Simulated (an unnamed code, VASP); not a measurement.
# CdSe: VASP beside the unnamed code

One calculation is typed for both programs; each brings its own data sets. How far apart do they land? The cell is taken from a series of runs on this material, whose earlier steps may have relaxed, scaled, displaced or heated it; both programs get it as it stands.

Calculated with the unnamed code; plane waves, with VASP 6.6.1 beside it; dielectric response at r2SCAN.

**1. The structure**

It takes space group F-43m (No. 216, cubic). The conventional cell has a = 6.141 Å, b = 6.141 Å, c = 6.141 Å, α = 90.00°, β = 90.00°, γ = 90.00°. Nearest to Cd lie 4 Se at 2.66 Å. Nearest to Se lie 4 Cd at 2.66 Å. Farther neighbours and most contacts between anions are not listed.

As a file:

```xyz
2
Lattice="0.0000 3.0703 3.0703 3.0703 0.0000 3.0703 3.0703 3.0703 0.0000" Properties=species:S:1:pos:R:3 pbc="T T T"
Cd    0.0000    0.0000    0.0000
Se    1.5351    1.5351    1.5351
```

**2. VASP: dielectric response, r2SCAN**

The response to a field tests empty states and converges slowly with the mesh.

Lines of VASP's logs that name or quote its potential files are left out.

Contents of INCAR:

```
SYSTEM = CdSe
PREC = Accurate
ENCUT = 440
EDIFF = 1E-08
NELM = 120
ISMEAR = 0
SIGMA = 0.01
LREAL = .FALSE.
ALGO = Normal
METAGGA = R2SCAN
LASPH = .TRUE.
NBANDS = 15
LORBIT = 11
LWAVE = .FALSE.
LCHARG = .FALSE.
ISIF = 2
LCALCEPS = .TRUE.
LPEAD = .TRUE.
GGA_COMPAT = .FALSE.
EFERMI = MIDGAP
LMIXTAU = .TRUE.
KPAR = 2
```

Contents of POSCAR:

```
CdSe
1.0
    0.0000000000      3.0702711986      3.0702711986
    3.0702711986      0.0000000000      3.0702711986
    3.0702711986      3.0702711986      0.0000000000
Cd Se
1 1
Direct
    0.0000000000      0.0000000000      0.0000000000
    0.2500000000      0.2500000000      0.2500000000
```

Contents of KPOINTS:

```
Automatic mesh
0
Gamma
6 6 6
0 0 0
```

Potentials, in the order of the species: Cd and Se (PBE family, release 64).

The run is started by

```
mpirun -np 2 vasp_std
```

Numbers of over 12 decimals in the logs are rounded to 6 here.

The program printed:

```text
[banner, memory and clock lines left out]
running    2 mpi-ranks, on    1 nodes
 distrk:  each k-point on    1 cores,    2 groups
 distr:  one band on    1 cores,    1 groups

 POSCAR found type information on POSCAR CdSe
 POSCAR found :  2 types and       2 ions
|                                                                             |
|               ----> ADVICE to this user running VASP <----                  |
|                                                                             |
|     You enforced a specific xc type in the INCAR file but a different       |
|     [... a line on the potential file left out ...]
|     I HOPE YOU KNOW WHAT YOU ARE DOING!                                     |
|                                                                             |

 LDA part: xc-table for (None), standard interpolation
 POSCAR, INCAR and KPOINTS ok, starting setup
 FFT: planning ... GRIDC
 FFT: planning ... GRID_SOFT
 FFT: planning ... GRID
 WAVECAR not read
 entering main loop
       N       E                     dE             d eps       ncg     rms          rms(c)
DAV:   1     0.650264714028E+02    0.65026E+02   -0.81919E+03   488   0.951E+02
DAV:   2    -0.371038915578E+02   -0.10213E+03   -0.97456E+02   578   0.252E+02
DAV:   3    -0.407870252880E+02   -0.36831E+01   -0.36783E+01   571   0.506E+01
DAV:   4    -0.408008244001E+02   -0.13799E-01   -0.13799E-01   578   0.310E+00
DAV:   5    -0.408009143846E+02   -0.89985E-04   -0.89984E-04   613   0.219E-01    0.557E+00
DAV:   6    -0.358774623363E+02    0.49235E+01   -0.34977E+00   501   0.263E+01    0.777E+00
DAV:   7    -0.358698557481E+02    0.76066E-02   -0.34572E-01   494   0.660E+00    0.430E+00
DAV:   8    -0.358124574065E+02    0.57398E-01   -0.30781E-01   480   0.457E+00    0.707E-01
DAV:   9    -0.359078853769E+02   -0.95428E-01   -0.98387E-02   494   0.254E+00    0.532E-01
DAV:  10    -0.358935277244E+02    0.14358E-01   -0.10974E-02   480   0.953E-01    0.357E-01
DAV:  11    -0.359098373232E+02   -0.16310E-01   -0.15849E-02   480   0.115E+00    0.895E-02
DAV:  12    -0.359110787424E+02   -0.12414E-02   -0.10334E-03   585   0.298E-01    0.124E-01
DAV:  13    -0.359111031092E+02   -0.24367E-04   -0.39436E-04   508   0.202E-01    0.177E-02
DAV:  14    -0.359115007957E+02   -0.39769E-03   -0.15873E-04   494   0.125E-01    0.458E-03
DAV:  15    -0.359115054249E+02   -0.46292E-05   -0.26637E-05   550   0.449E-02    0.346E-03
DAV:  16    -0.359115111891E+02   -0.57643E-05   -0.11592E-05   487   0.303E-02    0.301E-03
DAV:  17    -0.359115103950E+02    0.79410E-06   -0.11546E-06   536   0.131E-02    0.634E-04
DAV:  18    -0.359115137058E+02   -0.33108E-05   -0.15017E-06   508   0.138E-02    0.371E-04
DAV:  19    -0.359115136686E+02    0.37221E-07   -0.32643E-08   613   0.157E-03    0.247E-04
DAV:  20    -0.359115136729E+02   -0.43099E-08   -0.42661E-09   408   0.753E-04
|                                                                             |
|           W    W    AA    RRRRR   N    N  II  N    N   GGGG   !!!           |
|           W    W   A  A   R    R  NN   N  II  NN   N  G    G  !!!           |
|           W    W  A    A  R    R  N N  N  II  N N  N  G       !!!           |
|           W WW W  AAAAAA  RRRRR   N  N N  II  N  N N  G  GGG   !            |
|           WW  WW  A    A  R   R   N   NN  II  N   NN  G    G                |
|           W    W  A    A  R    R  N    N  II  N    N   GGGG   !!!           |
|                                                                             |
|     One or more components of EFIELD_PEAD are too large for comfort. In     |
|     all probability, you are too near to the onset of Zener tunneling.      |
|                                                                             |
|          e |E dot A_1| =  0.00000 > 1/10, E_g/N_1 =  0.01700                |
|          e |E dot A_2| =  0.03070 > 1/10, E_g/N_2 =  0.01700                |
|          e |E dot A_3| =  0.03070 > 1/10, E_g/N_3 =  0.01700                |
|                                                                             |
|     Possible SOLUTIONS:                                                     |
|      ) Choose a smaller electric field.                                     |
|      ) Use a less dense grid of k-points.                                   |
|                                                                             |

       N       E                     dE             d eps       ncg     rms          rms(c)
SDA:   1    -0.359115136212E+02   -0.35912E+02   -0.36304E-10  1020   0.908E-10   0.000E+00
DMP:   2    -0.359115136625E+02   -0.41323E-07   -0.30487E-08  1020   0.757E-08   0.134E-09
[...]
p_tot=(  0.922E+01  0.924E+01  0.922E+01 )
dp_tot=(  0.101E-04  0.170E-01  0.105E-04 )  diag[e(oo)]=(    ---    6.31396    ---   )
DMP:  14    -0.359117371965E+02   -0.11959E-06   -0.96464E-07  1020   0.104E-06   0.264E-06
 p_tot=(  0.922E+01  0.924E+01  0.922E+01 )
dp_tot=(  0.101E-04  0.170E-01  0.105E-04 )  diag[e(oo)]=(    ---    6.32586    ---   )
DMP:  15    -0.359117372845E+02   -0.88006E-07   -0.71559E-07  1020   0.760E-07   0.198E-06
 p_tot=(  0.922E+01  0.924E+01  0.922E+01 )
dp_tot=(  0.101E-04  0.171E-01  0.106E-04 )  diag[e(oo)]=(    ---    6.33510    ---   )
[...]
|          e |E dot A_1| =  0.03070 > 1/10, E_g/N_1 =  0.01701                |
|          e |E dot A_2| =  0.03070 > 1/10, E_g/N_2 =  0.01701                |
|          e |E dot A_3| =  0.00000 > 1/10, E_g/N_3 =  0.01701                |
|                                                                             |
|     Possible SOLUTIONS:                                                     |
|      ) Choose a smaller electric field.                                     |
|      ) Use a less dense grid of k-points.                                   |
|                                                                             |

       N       E                     dE             d eps       ncg     rms          rms(c)
SDA:   1    -0.359115137982E+02    0.22372E-03   -0.24579E-09  1020   0.614E-09   0.000E+00
DMP:   2    -0.359115136509E+02    0.14732E-06   -0.26037E-10  1020   0.165E-09  -0.262E-09
DMP:   3    -0.359115136512E+02   -0.33083E-09   -0.48474E-10  1020   0.107E-09   0.368E-10
 final diagonalization occupied
 p_tot=(  0.922E+01  0.922E+01  0.922E+01 )
       N       E                     dE             d eps       ncg     rms          rms(c)
 p_tot=(  0.922E+01  0.922E+01  0.922E+01 )
dp_tot=(  0.000E+00  0.000E+00  0.000E+00 )  diag[e(oo)]=(    ---      ---    1.00000 )
SDA:   1    -0.359116507463E+02   -0.13710E-03   -0.51125E-04  1020   0.128E-03   0.000E+00
 p_tot=(  0.922E+01  0.922E+01  0.923E+01 )
dp_tot=( -0.128E-04 -0.126E-04  0.511E-02 )  diag[e(oo)]=(    ---      ---    2.59694 )
DMP:   2    -0.359116906599E+02   -0.39914E-04   -0.33025E-04  1020   0.462E-04   0.700E-04
 p_tot=(  0.922E+01  0.922E+01  0.924E+01 )
dp_tot=(  0.239E-05  0.257E-05  0.106E-01 )  diag[e(oo)]=(    ---      ---    4.30291 )
DMP:   3    -0.359117129279E+02   -0.22268E-04   -0.13934E-04  1020   0.199E-04   0.288E-04
 p_tot=(  0.922E+01  0.922E+01  0.924E+01 )
dp_tot=(  0.219E-04  0.220E-04  0.140E-01 )  diag[e(oo)]=(    ---      ---    5.39171 )
DMP:   4    -0.359117225723E+02   -0.96444E-05   -0.81474E-05  1020   0.134E-04   0.134E-04
 p_tot=(  0.922E+01  0.922E+01  0.924E+01 )
dp_tot=(  0.274E-04  0.274E-04  0.156E-01 )  diag[e(oo)]=(    ---      ---    5.86193 )
DMP:   5    -0.359117285300E+02   -0.59577E-05   -0.47742E-05  1020   0.705E-05   0.941E-05
 p_tot=(  0.922E+01  0.922E+01  0.924E+01 )
dp_tot=(  0.205E-04  0.204E-04  0.160E-01 )  diag[e(oo)]=(    ---      ---    6.00523 )
DMP:   6    -0.359117320218E+02   -0.34918E-05   -0.26600E-05  1020   0.379E-05   0.551E-05
 p_tot=(  0.922E+01  0.922E+01  0.924E+01 )
dp_tot=(  0.118E-04  0.118E-04  0.162E-01 )  diag[e(oo)]=(    ---      ---    6.06020 )
DMP:   7    -0.359117340204E+02   -0.19986E-05   -0.15574E-05  1020   0.216E-05   0.333E-05
 p_tot=(  0.922E+01  0.922E+01  0.924E+01 )
dp_tot=(  0.819E-05  0.812E-05  0.164E-01 )  diag[e(oo)]=(    ---      ---    6.11731 )
DMP:   8    -0.359117352148E+02   -0.11944E-05   -0.90671E-06  1020   0.119E-05   0.207E-05
 p_tot=(  0.922E+01  0.922E+01  0.924E+01 )
dp_tot=(  0.888E-05  0.886E-05  0.166E-01 )  diag[e(oo)]=(    ---      ---    6.17772 )
DMP:   9    -0.359117359223E+02   -0.70749E-06   -0.54412E-06  1020   0.702E-06   0.127E-05
 p_tot=(  0.922E+01  0.922E+01  0.924E+01 )
dp_tot=(  0.104E-04  0.105E-04  0.167E-01 )  diag[e(oo)]=(    ---      ---    6.22602 )
DMP:  10    -0.359117363657E+02   -0.44342E-06   -0.36550E-06  1020   0.470E-06   0.855E-06
 p_tot=(  0.922E+01  0.922E+01  0.924E+01 )
dp_tot=(  0.109E-04  0.110E-04  0.168E-01 )  diag[e(oo)]=(    ---      ---    6.25886 )
DMP:  11    -0.359117366782E+02   -0.31250E-06   -0.26218E-06  1020   0.320E-06   0.646E-06
 p_tot=(  0.922E+01  0.922E+01  0.924E+01 )
dp_tot=(  0.103E-04  0.106E-04  0.169E-01 )  diag[e(oo)]=(    ---      ---    6.28155 )
DMP:  12    -0.359117369074E+02   -0.22915E-06   -0.18659E-06  1020   0.213E-06   0.488E-06
 p_tot=(  0.922E+01  0.922E+01  0.924E+01 )
dp_tot=(  0.965E-05  0.997E-05  0.170E-01 )  diag[e(oo)]=(    ---      ---    6.29924 )
DMP:  13    -0.359117370728E+02   -0.16542E-06   -0.13280E-06  1020   0.146E-06   0.359E-06
 p_tot=(  0.922E+01  0.922E+01  0.924E+01 )
dp_tot=(  0.935E-05  0.971E-05  0.170E-01 )  diag[e(oo)]=(    ---      ---    6.31393 )
DMP:  14    -0.359117371924E+02   -0.11955E-06   -0.96467E-07  1020   0.104E-06   0.264E-06
 p_tot=(  0.922E+01  0.922E+01  0.924E+01 )
dp_tot=(  0.938E-05  0.975E-05  0.170E-01 )  diag[e(oo)]=(    ---      ---    6.32583 )
DMP:  15    -0.359117372804E+02   -0.88024E-07   -0.71561E-07  1020   0.760E-07   0.198E-06
 p_tot=(  0.922E+01  0.922E+01  0.924E+01 )
dp_tot=(  0.950E-05  0.988E-05  0.171E-01 )  diag[e(oo)]=(    ---      ---    6.33508 )
DMP:  16    -0.359117373464E+02   -0.65981E-07   -0.53752E-07  1020   0.564E-07   0.150E-06
 p_tot=(  0.922E+01  0.922E+01  0.924E+01 )
dp_tot=(  0.956E-05  0.994E-05  0.171E-01 )  diag[e(oo)]=(    ---      ---    6.34228 )
DMP:  17    -0.359117373962E+02   -0.49862E-07   -0.40649E-07  1020   0.423E-07   0.114E-06
 p_tot=(  0.922E+01  0.922E+01  0.924E+01 )
dp_tot=(  0.954E-05  0.993E-05  0.171E-01 )  diag[e(oo)]=(    ---      ---    6.34831 )
DMP:  18    -0.359117374341E+02   -0.37854E-07   -0.30944E-07  1020   0.320E-07   0.873E-07
 p_tot=(  0.922E+01  0.922E+01  0.924E+01 )
dp_tot=(  0.950E-05  0.989E-05  0.171E-01 )  diag[e(oo)]=(    ---      ---    6.35390 )
DMP:  19    -0.359117374631E+02   -0.29068E-07   -0.23634E-07  1020   0.243E-07   0.669E-07
 p_tot=(  0.922E+01  0.922E+01  0.924E+01 )
dp_tot=(  0.948E-05  0.988E-05  0.171E-01 )  diag[e(oo)]=(    ---      ---    6.35941 )
DMP:  20    -0.359117374852E+02   -0.22089E-07   -0.18067E-07  1020   0.185E-07   0.513E-07
 p_tot=(  0.922E+01  0.922E+01  0.924E+01 )
dp_tot=(  0.949E-05  0.989E-05  0.172E-01 )  diag[e(oo)]=(    ---      ---    6.36480 )
DMP:  21    -0.359117375023E+02   -0.17036E-07   -0.13827E-07  1020   0.141E-07   0.393E-07
 p_tot=(  0.922E+01  0.922E+01  0.924E+01 )
dp_tot=(  0.950E-05  0.990E-05  0.172E-01 )  diag[e(oo)]=(    ---      ---    6.36986 )
DMP:  22    -0.359117375153E+02   -0.13020E-07   -0.10589E-07  1020   0.108E-07   0.302E-07
 p_tot=(  0.922E+01  0.922E+01  0.924E+01 )
dp_tot=(  0.950E-05  0.991E-05  0.172E-01 )  diag[e(oo)]=(    ---      ---    6.37441 )
DMP:  23    -0.359117375253E+02   -0.99665E-08   -0.81101E-08  1020   0.827E-08   0.231E-07
 final diagonalization full
 p_tot=(  0.922E+01  0.922E+01  0.924E+01 )
dp_tot=(  0.949E-05  0.990E-05  0.172E-01 )  diag[e(oo)]=(    ---      ---    6.37835 )
   1 F= -.35911738E+02 E0= -.35911738E+02  d E =0.000000E+00
```

Parts of OUTCAR (step 2):

```text
ion  position               nearest neighbor table
   1  0.000  0.000  0.000-   2 2.66   2 2.66   2 2.66   2 2.66
   2  0.250  0.250  0.250-   1 2.66   1 2.66   1 2.66   1 2.66

  LATTYP: Found a face centered cubic cell.
 ALAT       =     6.1405423972

 Subroutine GETGRP returns: Found 24 space group operations
 (whereof 24 operations were pure point group operations)

The static configuration has the point symmetry T_d .

 Found     16 irreducible k-points:

   k-points           NKPTS =     16   k-points in BZ     NKDIM =     16   number of bands    NBANDS=     15

   dimension x,y,z NGX =    30 NGY =   30 NGZ =   30
   dimension x,y,z NGXF=    60 NGYF=   60 NGZF=   60

   ENCUT  =  440.0 eV  32.34 Ry    5.69 a.u.   7.43  7.43  7.43*2*pi/ulx,y,z

   NELECT =      18.0000    total number of electrons

 k-points in reciprocal lattice and weights: Automatic mesh
   0.00000000  0.00000000  0.00000000       0.005
   0.16666667  0.00000000  0.00000000       0.037
   0.33333333  0.00000000  0.00000000       0.037
   0.50000000  0.00000000  0.00000000       0.019
   0.16666667  0.16666667  0.00000000       0.028
   0.33333333  0.16666667  0.00000000       0.111
   0.50000000  0.16666667  0.00000000       0.111
  -0.33333333  0.16666667  0.00000000       0.111
  -0.16666667  0.16666667  0.00000000       0.056
[...]
-0.33333333  0.33333333  0.16666667       0.111
  -0.33333333  0.50000000  0.16666667       0.056

 average (electrostatic) potential at core
       1 -45.7154       2 -61.0301

            Ionic dipole moment: p[ion]=(     9.21081     9.21081     9.21081 ) |e| Angst

 Total electronic dipole moment: p[elc]=(     0.01376     0.01376     0.03095 ) |e| Angst

 MACROSCOPIC STATIC DIELECTRIC TENSOR (including local field effects)
 ------------------------------------------------------
           6.378361     0.000000     0.000000
          -0.000000     6.378361     0.000000
          -0.000000    -0.000000     6.378361
 ------------------------------------------------------

 PIEZOELECTRIC TENSOR (including local field effects) (C/m^2)
          XX          YY          ZZ          XY          YZ          ZX
  --------------------------------------------------------------------------------
  x     0.00000     0.00000     0.00000     0.00000    -0.63645    -0.00000
  y     0.00000    -0.00000     0.00000    -0.00000     0.00000    -0.63645
  z    -0.00000    -0.00000     0.00000    -0.63645     0.00000     0.00000

 BORN EFFECTIVE CHARGES (including local field effects) (in |e|, cummulative output)
 ---------------------------------------------------------------------------------
 ion    1
    1     2.26164    -0.00000     0.00000
    2     0.00000     2.26164     0.00000
    3     0.00000     0.00000     2.26164
 ion    2
    1    -2.26164     0.00000     0.00000
    2    -0.00000    -2.26164     0.00000
    3    -0.00000    -0.00000    -2.26164

  Total       -0.0371673     -0.0371673     -0.0371673      0.0000000     -0.0000000     -0.0000000
  in kB       -1.0287530     -1.0287530     -1.0287530      0.0000000     -0.0000000     -0.0000000
  external PRESSURE =      -1.0287530 kB  Pullay stress =       0.0000000 kB

  energy-cutoff  :      440.00
  volume of cell :       57.88
      direct lattice vectors                 reciprocal lattice vectors
     0.000000000  3.070271199  3.070271199    -0.162852063  0.162852063  0.162852063
     3.070271199  0.000000000  3.070271199     0.162852063 -0.162852063  0.162852063
     3.070271199  3.070271199  0.000000000     0.162852063  0.162852063 -0.162852063

 POSITION                                       TOTAL-FORCE (eV/Angst)
 -----------------------------------------------------------------------------------
      0.00000      0.00000      0.00000        -0.000000     -0.000000     -0.000000
      1.53514      1.53514      1.53514         0.000000      0.000000      0.000000
 -----------------------------------------------------------------------------------
    total drift:                                0.000000      0.000000      0.000000
```

The log warns that the applied field is near the limit of Zener tunnelling for this mesh, so the response is less certain.

**Rerun: the field's strength, and how tightly its response was converged**

The log of VASP's dielectric run in step 2 has this warning:

```text
 -----------------------------------------------------------------------------
|                                                                             |
|           W    W    AA    RRRRR   N    N  II  N    N   GGGG   !!!           |
|           W    W   A  A   R    R  NN   N  II  NN   N  G    G  !!!           |
|           W    W  A    A  R    R  N N  N  II  N N  N  G       !!!           |
|           W WW W  AAAAAA  RRRRR   N  N N  II  N  N N  G  GGG   !            |
|           WW  WW  A    A  R   R   N   NN  II  N   NN  G    G                |
|           W    W  A    A  R    R  N    N  II  N    N   GGGG   !!!           |
|                                                                             |
|     One or more components of EFIELD_PEAD are too large for comfort. In     |
|     all probability, you are too near to the onset of Zener tunneling.      |
|                                                                             |
|          e |E dot A_1| =  0.00000 > 1/10, E_g/N_1 =  0.01700                |
|          e |E dot A_2| =  0.03070 > 1/10, E_g/N_2 =  0.01700                |
|          e |E dot A_3| =  0.03070 > 1/10, E_g/N_3 =  0.01700                |
|                                                                             |
|     Possible SOLUTIONS:                                                     |
|      ) Choose a smaller electric field.                                     |
|      ) Use a less dense grid of k-points.                                   |
|                                                                             |
 -----------------------------------------------------------------------------
```

A finite field only has a stable state while its potential drop over the cells that the k mesh samples stays well below the gap. This field is past VASP's margin for that.

The rerun applies a weaker field. A weak field changes the energy so little that EDIFF has to be far tighter too. Changes to INCAR:

```diff
-EDIFF = 1E-08
+EDIFF = 1E-11
-NELM = 120
+NELM = 500
+EFIELD_PEAD = 0.002 0.002 0.002
```

VASP rounds the bands to 16 for these ranks. The runs of the test:

| run | field (eV/Å) | ε∞ xx | Born charge xx of the first Cd (e) | Born charge xx of the first Se (e) |
| --- | --- | --- | --- | --- |
| first run | 0.01 | 6.378 | 2.262 | -2.262 |
| tighter thresholds | 0.01 | 6.404 | 2.266 | -2.266 |
| test | 0.004 | 6.403 | 2.266 | -2.266 |
| rerun | 0.002 | 6.402 | 2.266 | -2.266 |

The last two rows agree within 0.001 in ε∞ and 0.001 e, so these results are converged in this setting to about that. The warning on the field is gone from the rerun's log. The first run was on 2 MPI ranks of Intel Xeon 6975P-C (Granite Rapids), shared host. The new runs used another build of VASP 6.6.1, on 4 MPI ranks of AMD EPYC (Zen 4) in a virtual machine, shared host.

ε∞ xx goes from 6.378 to 6.402 (+0.4 %) and the Born charge xx of the first Cd goes from 2.262 to 2.266 e (+0.2 %). The second row already has most of that change, so it comes mainly from how the first run was converged. The piezoelectric tensor changes by up to 1.8 % of its largest element. The other numbers above are still those of the first settings.

(Continued in part 2 of 2.)

[Lines on the potential files, build, host, timing and source positions are cut from VASP's logs without a mark.]

[Logs are printed without paths, hosts, clocks, repeated set-up lines and the standing remarks that a program may print on its own settings, such as how far it seeks lower states.]

[Hosts, paths, dates, database ids (printed as entryN), source tags and the programs' standing remarks are cut or masked in the printed files.]
